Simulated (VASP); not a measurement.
# Co (P6_3/mmc) in VASP: further runs

Runs on Co. Level: revPBE. Tasks: single point, relaxation of cell and atoms.

Program: VASP 6.6.1. These are calculated values, not measurements. Logs are shortened: lines on timing, memory, paths and dates and some standing lists are left out, and cuts for length are marked.

### Step 1. The cell of the first run

The structure is hexagonal, space group P6_3/mmc (No. 194). Conventional cell: a = 2.558 Å, b = 2.558 Å, c = 8.326 Å, α = 90.00°, β = 90.00°, γ = 120.00°. Co (site symmetry -3m) has 12 Co at 2.55 to 2.56 Å within 3.4 Å. Co (site symmetry -6m2) has 12 Co at 2.55 to 2.56 Å within 3.4 Å.

### Step 2. Single point, revPBE (volume scaled by 1.12)

Contents of INCAR:

```
SYSTEM = Co
ALGO = Normal
EDIFF = 1E-6
ENCUT = 520
GGA = RE
ISIF = 2
ISMEAR = -1
LASPH = .True.
LCHARG = .False.
LREAL = .False.
LWAVE = .False.
NBANDS = 26
NELM = 80
PREC = Accurate
SIGMA = 0.1
```

Contents of KPOINTS:

```
k-points
0
Gamma
  16 16 5
  0 0 0
```

Contents of POSCAR:

```
Co
1.0
    2.5578514521      0.0000000000      0.0000000000
   -1.2789257261      2.2151643366      0.0000000000
    0.0000000000      0.0000000000      8.3261821116
Co
4
Direct
    0.0000000000      0.0000000000      1.0000000000
    0.0000000000      0.0000000000      0.5000000000
    0.3333333333      0.6666666667      0.2500000000
    0.6666666667      0.3333333333      0.7500000000
```

Potentials or basis: VASP PAW PBE potentials, release 64 (Co).

Command:

```sh
$ cat potpaw_PBE.64/Co/POTCAR > POTCAR
$ mpirun -np 1 vasp_std > vasp.out
```

OUTCAR:

```text
SYSTEM = Co
   EDIFF = 1E-6
   ENCUT = 520
   GGA = RE
   ISIF = 2
   ISMEAR = -1
   LASPH = .True.
   LREAL = .False.
   NELM = 80
   PREC = Accurate

 ion  position               nearest neighbor table
   1  0.000  0.000  0.000-   3 2.55   4 2.55   4 2.55   3 2.55   4 2.55   3 2.55
   2  0.000  0.000  0.500-   3 2.55   4 2.55   4 2.55   3 2.55   4 2.55   3 2.55
   3  0.333  0.667  0.250-   1 2.55   2 2.55   1 2.55   2 2.55   1 2.55   2 2.55
   4  0.667  0.333  0.750-   1 2.55   2 2.55   1 2.55   2 2.55   1 2.55   2 2.55

  LATTYP: Found a hexagonal cell.
 ALAT       =     2.5578514521
 C/A-ratio  =     3.2551468557

  Lattice vectors:

 A1 = (   2.5578514521,   0.0000000000,   0.0000000000)
 A2 = (  -1.2789257261,   2.2151643366,   0.0000000000)
 A3 = (   0.0000000000,   0.0000000000,   8.3261821116)

Analysis of symmetry for initial positions (statically):
=====================================================================
 Subroutine PRICEL returns:
 Original cell was already a primitive cell.

 Routine SETGRP: Setting up the symmetry group for a
 hexagonal supercell.

 Subroutine GETGRP returns: Found 24 space group operations
 (whereof 12 operations were pure point group operations)
 out of a pool of 24 trial point group operations.

The static configuration has the point symmetry D_3d.
 The point group associated with its full space group is D_6h.

Analysis of symmetry for dynamics (positions and initial velocities):
=====================================================================
 Subroutine PRICEL returns:
 Original cell was already a primitive cell.

 Routine SETGRP: Setting up the symmetry group for a
 hexagonal supercell.

 Subroutine GETGRP returns: Found 24 space group operations
 (whereof 12 operations were pure point group operations)
 out of a pool of 24 trial point group operations.

The dynamic configuration has the point symmetry D_3d.
 The point group associated with its full space group is D_6h.

 Subroutine INISYM returns: Found 24 space group operations
 (whereof 12 operations are pure point group operations),
 and found     1 'primitive' translations

----------------------------------------------------------------------------------------

                                     Primitive cell

  volume of cell :      47.1767

  direct lattice vectors                    reciprocal lattice vectors
     2.557851452  0.000000000  0.000000000     0.390953118  0.225716888  0.000000000
    -1.278925726  2.215164337  0.000000000     0.000000000  0.451433776  0.000000000
     0.000000000  0.000000000  8.326182112     0.000000000  0.000000000  0.120103066

  length of vectors
     2.557851452  2.557851452  8.326182112     0.451433776  0.451433776  0.120103066

  position of ions in fractional coordinates (direct lattice)
     0.000000000  0.000000000  0.000000000
     0.000000000  0.000000000  0.500000000
     0.333333333  0.666666667  0.250000000
     0.666666667  0.333333333  0.750000000

  ion indices of the primitive-cell ions
   primitive index   ion index
                 1           1
                 2           2
                 3           3
                 4           4

----------------------------------------------------------------------------------------

 KPOINTS: k-points

Automatic generation of k-mesh.
 Grid dimensions read from file:
 generate k-points for:   16   16    5

 Generating k-lattice:

  Cartesian coordinates                     Fractional coordinates (reciprocal lattice)
     0.024434570  0.014107305  0.000000000     0.062500000  0.000000000  0.000000000
     0.000000000  0.028214611  0.000000000     0.000000000  0.062500000  0.000000000
     0.000000000  0.000000000  0.024020613     0.000000000  0.000000000  0.200000000

  Length of vectors
     0.028214611  0.028214611  0.024020613

  Shift w.r.t. Gamma in fractional coordinates (k-lattice)
     0.000000000  0.000000000  0.000000000

 Subroutine IBZKPT returns following result:
 ===========================================

 Found     90 irreducible k-points:

 Following reciprocal coordinates:
            Coordinates               Weight
  0.000000  0.000000  0.000000      1.000000
  0.062500  0.000000  0.000000      6.000000
  0.125000  0.000000  0.000000      6.000000
  0.187500 -0.000000  0.000000      6.000000
  0.250000  0.000000  0.000000      6.000000
  0.312500  0.000000  0.000000      6.000000
[... 16 lines left out ...]
  0.187500  0.187500  0.000000      6.000000
  0.250000  0.187500  0.000000     12.000000
 [... further k-points ...]
   k-points           NKPTS =     90   k-points in BZ     NKDIM =     90   number of bands    NBANDS=     26
   number of dos      NEDOS =    301   number of ions     NIONS =      4
   total plane-waves  NPLWV =  25600
   dimension x,y,z NGX =    20 NGY =   20 NGZ =   64
   dimension x,y,z NGXF=    40 NGYF=   40 NGZF=  128
   ions per type =               4
   NGX,Y,Z   is equivalent  to a cutoff of  13.00, 13.00, 12.78 a.u.
   NGXF,Y,Z  is equivalent  to a cutoff of  26.00, 26.00, 25.56 a.u.
 SYSTEM =  Co
   PREC   = accura    normal or accurate (medium, high low for compatibility)
   ISTART =      0    job   : 0-new  1-cont  2-samecut
   ICHARG =      2    charge: 1-file 2-atom 10-const
   ISPIN  =      1    spin polarized calculation?
   LNONCOLLINEAR =      F non collinear calculations
   LSORBIT =      F    spin-orbit coupling
   LASPH  =      T    aspherical Exc in radial PAW
   ENCUT  =  520.0 eV  38.22 Ry    6.18 a.u.   4.76  4.76 15.48*2*pi/ulx,y,z
   NELM   =     80;   NELMIN=  2; NELMDL= -5     # of ELM steps
   EDIFF  = 0.1E-05   stopping-criterion for ELM
   LREAL  =      F    real-space projection
   EDIFFG = 0.1E-04   stopping-criterion for IOM
   NSW    =      0    number of steps for IOM
   IBRION =     -1    ionic relax: 0-MD 1-quasi-New 2-CG
   NFREE  =      0    steps in history (QN), initial steepest desc. (CG)
   ISIF   =      2    stress and relaxation
   ISYM   =      2    0-nonsym 1-usesym 2-fastsym
   POTIM  = 0.5000    time-step for ionic-motion
   TEBEG  =    0.0;   TEEND  =   0.0 temperature during run
   PSTRESS=    0.0 pullay stress
   NELECT =      36.0000    total number of electrons
   NUPDOWN=      -1.0000    fix difference up-down
   EMIN   =  10.00;   EMAX   =-10.00  energy-range for DOS
   EFERMI =   0.00;   METHOD = LEGACY
   ISMEAR =    -1;   SIGMA  =   0.10  broadening in eV -4-tet -1-fermi 0-gaus
   EFERMI_NEDOS =   21; number of points for ismear=-14 and -15
   IALGO  =     38    algorithm
   IMIX   =      4    mixing-type and parameters
     AMIX     =   0.40;   BMIX     =  1.00
     AMIX_MAG =   1.60;   BMIX_MAG =  1.00
  volume/ion in A,a.u.               =      11.79        79.59
  Fermi-wavevector in a.u.,A,eV,Ry     =   1.496006  2.827041 30.450292  2.238033
  Thomas-Fermi vector in A             =   2.608078
   LORBIT       =      0    0 simple, 1 ext, 2 COOP (PROOUT), +10 PAW based schemes
   GGA     = RE    functional components
   LHFCALC =     F    Hartree Fock is set to
   AEXX    =    0.0000 exact exchange contribution
   IVDW    =     0    specifies the selected vdW correction
   LEPSILON=     F    determine dielectric tensor
   LRPA    =     F    only Hartree local field effects (RPA)
 non-spin polarized calculation
  energy-cutoff  :      520.00
  volume of cell :       47.18
 maximum number of plane-waves:      1288
 NGX is ok and might be reduce to    20
   NGX =  9   NGY =  9   NGZ = 31

 number of electron      36.0000001 magnetization

 Free energy of the ion-electron system (eV)
  ---------------------------------------------------
  ext. energy  EPLUGINS =         0.00000000
  ---------------------------------------------------
  free energy    TOTEN  =       -25.35534205 eV

  energy without entropy =      -24.96452684  energy(sigma->0) =      -25.15993444

 E-fermi :   9.0132     XC(G=0): -12.8522

 val. band max:        9.0127926961   @ k =   0.1250   0.1250   0.0000
 cond. band min:       9.0162303041   @ k =   0.0000   0.0000   0.4000
 fundamental gap:      0.0034376080
 Fermi energy:         9.0131782121

 k-point     1 :       0.0000    0.0000    0.0000
  band No.  band energies     occupation
      1       0.7828      2.00000
      2       2.9254      2.00000
      3       2.9270      2.00000
      4       4.9160      2.00000
      5       7.0784      2.00000
      6       7.0862      2.00000
[... 18 lines left out ...]
     25      15.2238      0.00000
     26      23.3127      0.00000

 k-point     2 :       0.0625    0.0000    0.0000
  band No.  band energies     occupation
      1       0.9124      2.00000
      2       3.0389      2.00000
      3       3.0406      2.00000
      4       5.0007      2.00000
      5       7.0000      2.00000
      6       7.0481      2.00000
[... 18 lines left out ...]
     25      15.2433      0.00000
     26      23.4046      0.00000

 k-point     3 :       0.1250    0.0000    0.0000
  band No.  band energies     occupation
      1       1.2949      2.00000
      2       3.3659      2.00000
      3       3.3678      2.00000
      4       5.2358      2.00000
      5       6.8304      2.00000
      6       6.9511      2.00000
[... 18 lines left out ...]
     25      15.3091      0.00000
     26      23.6721      0.00000

 k-point     4 :       0.1875   -0.0000    0.0000
  band No.  band energies     occupation
      1       1.9096      2.00000
      2       3.8578      2.00000
      3       3.8601      2.00000
      4       5.5534      2.00000
      5       6.6552      2.00000
      6       6.7865      2.00000
[... 18 lines left out ...]
     25      15.4404      0.00000
     26      23.6879      0.00000
[... 496 lines left out ...]
      1       5.1773      2.00000
      2       5.2299      2.00000
      3       5.6090      2.00000
      4       5.8755      2.00000
      5       6.1676      2.00000
      6       6.2193      2.00000
[... 18 lines left out ...]
     25      16.0121      0.00000
     26      16.0148      0.00000

 k-point    23 :       0.1875    0.1875    0.0000
  band No.  band energies     occupation
      1       3.8639      2.00000
      2       5.0876      2.00000
      3       5.0877      2.00000
      4       6.1625      2.00000
      5       6.1688      2.00000
      6       6.3618      2.00000
[... 18 lines left out ...]
     25      16.2044      0.00000
     26      20.2658      0.00000

 k-point    24 :       0.2500    0.1875    0.0000
  band No.  band energies     occupation
      1       4.7003      2.00000
      2       5.3846      2.00000
      3       5.3971      2.00000
      4       6.0446      2.00000
      5       6.0973      2.00000
      6       6.3578      2.00000
[... 18 lines left out ...]
     25      16.4961      0.00000
     26      18.3031      0.00000

 [... further k-points ...]

------------------------ aborting loop because EDIFF is reached ----------------------------------------

  FORCE on cell =-STRESS in cart. coord.  units (eV):
  Direction    XX          YY          ZZ          XY          YZ          ZX
  --------------------------------------------------------------------------------------
  -------------------------------------------------------------------------------------
  Total       -5.9759698     -5.9759698     -6.0354440      0.0000000     -0.0000000     -0.0000000
  in kB     -202.9512833   -202.9512833   -204.9710998      0.0000000     -0.0000000     -0.0000000
  external PRESSURE =    -203.6245554 kB  Pullay stress =       0.0000000 kB

 VOLUME and BASIS-vectors are now :
 -----------------------------------------------------------------------------
  energy-cutoff  :      520.00
  volume of cell :       47.18
      direct lattice vectors                 reciprocal lattice vectors
     2.557851452  0.000000000  0.000000000     0.390953118  0.225716888  0.000000000
    -1.278925726  2.215164337  0.000000000     0.000000000  0.451433776  0.000000000
     0.000000000  0.000000000  8.326182112     0.000000000  0.000000000  0.120103066

 POSITION                                       TOTAL-FORCE (eV/Angst)
 -----------------------------------------------------------------------------------
      0.00000      0.00000      0.00000         0.000000      0.000000      0.000000
      0.00000      0.00000      4.16309         0.000000      0.000000      0.000000
     -0.00000      1.47678      2.08155         0.000000      0.000000     -0.000000
      1.27893      0.73839      6.24464        -0.000000     -0.000000     -0.000000
 -----------------------------------------------------------------------------------
    total drift:                                0.000000     -0.000000      0.000000

  FREE ENERGIE OF THE ION-ELECTRON SYSTEM (eV)
  ---------------------------------------------------
  free  energy   TOTEN  =       -25.3553420472 eV

  energy  without entropy=      -24.9645268353  energy(sigma->0) =      -25.15993444
```

It took 45 s on 1 thread of Intel Xeon 6975P-C (Granite Rapids), shared host; peak memory 0.22 GiB.

Results:

```yaml
Free_energy: -25.3553 eV
Pressure: -20.4 GPa
Band_gap_on_the_k_mesh: zero (band 18 reaches 9.40 eV, above the bottom of band 19 at 8.49 eV)
```

Caveat: the cell differs from its parent crystal (volume scaled by 1.12); the PAW data sets were made with another functional, which shifts forces and pressure a little; the run has no spin polarisation.

### Step 3. Single point, revPBE

This run uses another cell than the first one, of 10.53 Å³/atom, 0.893 times its volume.

Contents of INCAR:

```
SYSTEM = Co
  PREC = Accurate
  ENCUT = 520
  EDIFF = 1E-6
  ISMEAR = -1
  SIGMA = 0.1
  LREAL = .False.
  LASPH = .True.
  NELM = 100
  ALGO = Normal
  ISIF = 2
  LWAVE = .False.
  LCHARG = .True.
  GGA = RE
  LELF = .True.
  LVHAR = .True.
  NBANDS = 26
```

Contents of KPOINTS:

```
regular mesh
0
Gamma
  19 19 5
  0 0 0
```

Contents of POSCAR:

```
Co
1.0
    2.4630277877      0.0000000000      0.0000000000
   -1.2315138939      2.1330446344      0.0000000000
    0.0000000000      0.0000000000      8.0175171587
Co
4
Direct
    0.0000000000      0.0000000000      1.0000000000
    0.0000000000      0.0000000000      0.5000000000
    0.3333333333      0.6666666667      0.2500000000
    0.6666666667      0.3333333333      0.7500000000
```

Potentials or basis: VASP PAW PBE potentials, release 64 (Co).

Command:

```sh
$ cat potpaw_PBE.64/Co/POTCAR > POTCAR
$ mpirun -np 1 vasp_std > vasp.out
```

It took 53 s on 1 thread of Intel Xeon 6975P-C (Granite Rapids), shared host; peak memory 0.22 GiB.

The run converged. Its results:

* Free energy: -25.7227 eV
* Pressure: -0.6 GPa
* Band gap on the k mesh: zero (band 18 reaches 11.02 eV, above the bottom of band 19 at 10.04 eV)

Levels at points of the mesh, in eV from the Fermi level:
| k point | band 14 | band 15 | band 16 | band 17 | band 18 | band 19 | band 20 | band 21 |
| --- | --- | --- | --- | --- | --- | --- | --- | --- |
| (0.00, 0.00, 0.00) | -1.56 | -1.56 | -0.82 | -0.82 | -0.46 | -0.46 | -0.18 | -0.18 |

Caveat: the PAW data sets were made with another functional, which shifts forces and pressure a little; the run has no spin polarisation. Spin polarisation is off, so any magnetic state and its effect on volume and gap are missing.

### Step 4. Relaxation of cell and atoms, revPBE

This run uses another cell than the first one, of 11.07 Å³/atom, 0.939 times its volume.

Contents of INCAR:

```
SYSTEM = Co
ALGO = Normal ; EDIFF = 1E-7
EDIFFG = -0.01 ; ENCUT = 600
GGA = RE ; IBRION = 2
ISIF = 3 ; ISMEAR = -1
LASPH = .TRUE. ; LCHARG = .FALSE.
LREAL = .FALSE. ; LWAVE = .FALSE.
NELM = 100 ; NSW = 80
PREC = Accurate ; SIGMA = 0.1
```

Contents of KPOINTS:

```
k-points
0
G
  14 14 4
  0 0 0
```

Contents of POSCAR:

```
Co
1.0
    2.5018845205      0.0000000000      0.0000000000
   -1.2509422603      2.1666955521      0.0000000000
    0.0000000000      0.0000000000      8.1711548441
Co
4
Direct
    0.0000000000      0.0000000000      0.0000000000
    0.0000000000      0.0000000000      0.5000000000
    0.3333333333      0.6666666667      0.2500000000
    0.6666666667      0.3333333333      0.7500000000
```

Command:

```sh
$ cat potpaw_PBE.64/Co/POTCAR > POTCAR
$ mpirun -np 1 vasp_std > vasp.out
```

Run time: 3.9 min. Hardware: 1 thread of Intel Xeon 6975P-C (Granite Rapids), shared host; peak memory 0.22 GiB.

It converged, with:

| Property | Result |
| --- | --- |
| Free energy | -25.7194 eV |
| Relaxed volume | 10.50 Å³/atom |
| Relaxed cell | a = 2.461 Å, b = 2.461 Å, c = 8.008 Å, α = 90.00°, β = 90.00°, γ = 120.00° |
| Space group after relaxing (to 0.05 Å) | P6_3/mmc (No. 194) |
| Energy gained by relaxing | 20.8 meV/atom |
| Ionic steps | 10 |
| Pressure after relaxing | 0.0 GPa |

Step by step:
```
step  energy change (eV)  largest force (eV/Å)  pressure (GPa)  volume (Å³)
   1              0.0000                0.0000          -10.90        44.29
   2              0.0240                0.0000           15.44        39.64
   3             -0.0831                0.0000           -0.12        42.01
   4             -0.0831                0.0000            0.15        41.97
   5             -0.0831                0.0000           -0.16        42.02
   6             -0.0831                0.0000           -0.07        42.01
   7             -0.0831                0.0000           -0.12        42.01
   8             -0.0831                0.0000           -0.12        42.01
   9             -0.0831                0.0000           -0.09        42.01
  10             -0.0831                0.0000            0.04        41.99
```

Final structure:
```xyz
4
Lattice="2.4606 0.0000 0.0000 -1.2303 2.1309 0.0000 0.0000 0.0000 8.0076" Properties=species:S:1:pos:R:3 pbc="T T T"
Co    0.0000    0.0000    0.0000
Co    0.0000    0.0000    4.0038
Co    0.0000    1.4206    2.0019
Co    1.2303    0.7103    6.0057
```

Levels at points of the mesh, in eV from the Fermi level:
| k point | band 14 | band 15 | band 16 | band 17 | band 18 | band 19 | band 20 | band 21 | band 22 |
| --- | --- | --- | --- | --- | --- | --- | --- | --- | --- |
| (0.00, 0.00, 0.00) | -1.57 | -1.57 | -0.83 | -0.83 | -0.46 | -0.46 | -0.19 | -0.19 | -0.09 |
| (0.50, 0.00, 0.00) | 0.31 | 0.31 | 0.35 | 0.37 | 0.46 | 0.47 | 0.49 | 0.53 | 1.64 |
| (0.00, 0.00, 0.50) | -1.72 | -1.54 | -1.54 | -0.64 | -0.64 | -0.64 | -0.64 | 0.07 | 0.07 |
| (0.50, 0.00, 0.50) | -0.80 | -0.04 | -0.04 | 0.33 | 0.33 | 0.45 | 0.45 | 1.88 | 1.88 |

Caveat: the bands computed are all filled at some k points, so no gap is given; the PAW data sets were made with another functional, which shifts forces and pressure a little; the run has no spin polarisation. Spin polarisation is off, so any magnetic state and its effect on volume and gap are missing.

### Step 5. The runs side by side

```csv
task,cell,k mesh,cutoff (eV),gap on the mesh (eV),pressure (GPa)
single point,"a = 2.558, b = 2.558, c = 8.326 Å, angles 90.0, 90.0, 120.0°, 4 atoms",16 × 16 × 5,520,none,-20.4
single point,"a = 2.463, b = 2.463, c = 8.018 Å, angles 90.0, 90.0, 120.0°, 4 atoms",19 × 19 × 5,520,none,-0.6
relaxation of cell and atoms,"relaxed from a = 2.502, b = 2.502, c = 8.171 Å, angles 90.0, 90.0, 120.0°, 4 atoms",14 × 14 × 4,600,-,0.0
```

Alike in all rows: level revPBE; potentials or basis VASP PAW PBE potentials, release 64 (Co); no spin polarisation; smearing fermi-dirac 0.1 eV.

Caveats: the PAW data sets were made with another functional, which shifts forces and pressure a little; the run has no spin polarisation; the bands computed are all filled at some k points, so no gap is given (some runs).

Total energies depend on the potentials used, so only differences within one code and one set of settings carry meaning.

A second look at the settings:

There is a warning in the output of one of the VASP runs behind these results (Co, revPBE, 14×14×4 mesh):

```
Your highest band is occupied at some k-points! Unless you are
performing a calculation for an insulator or semiconductor, without
unoccupied bands, you have included TOO FEW BANDS!! Please increase
the parameter NBANDS in file INCAR to ensure that the highest band
is unoccupied at all k-points. It is always recommended to include
a few unoccupied bands to accelerate the convergence of
molecular-dynamics runs (even for insulators or semiconductors),
since the presence of unoccupied bands improves wavefunction
prediction and helps to suppress 'band-crossings'.
```

With 22 bands the highest one wasn't always empty. A run without an empty band can't tell whether further states should be occupied, and if they should, its results are off.

The run was repeated with this line in the INCAR, all else as before:

```
NBANDS = 31
```

The warning no longer appears.

|  | first run | second run |
| --- | --- | --- |
| energy per atom, σ → 0 (eV) | -6.3885 | -6.3883 |
| relaxed volume per atom (Å³) | 10.50 | 10.50 |
| relaxed length of the first cell vector (Å) | 2.461 | 2.461 |
| relaxed length of the third cell vector (Å) | 8.008 | 8.008 |

Here the values hardly move, which could only be known by checking.

Both runs used VASP 6.6.1, the later one in a build with local bug fixes. The second took 5.1 min on one core of an Intel Xeon 6975P-C, on a shared host.
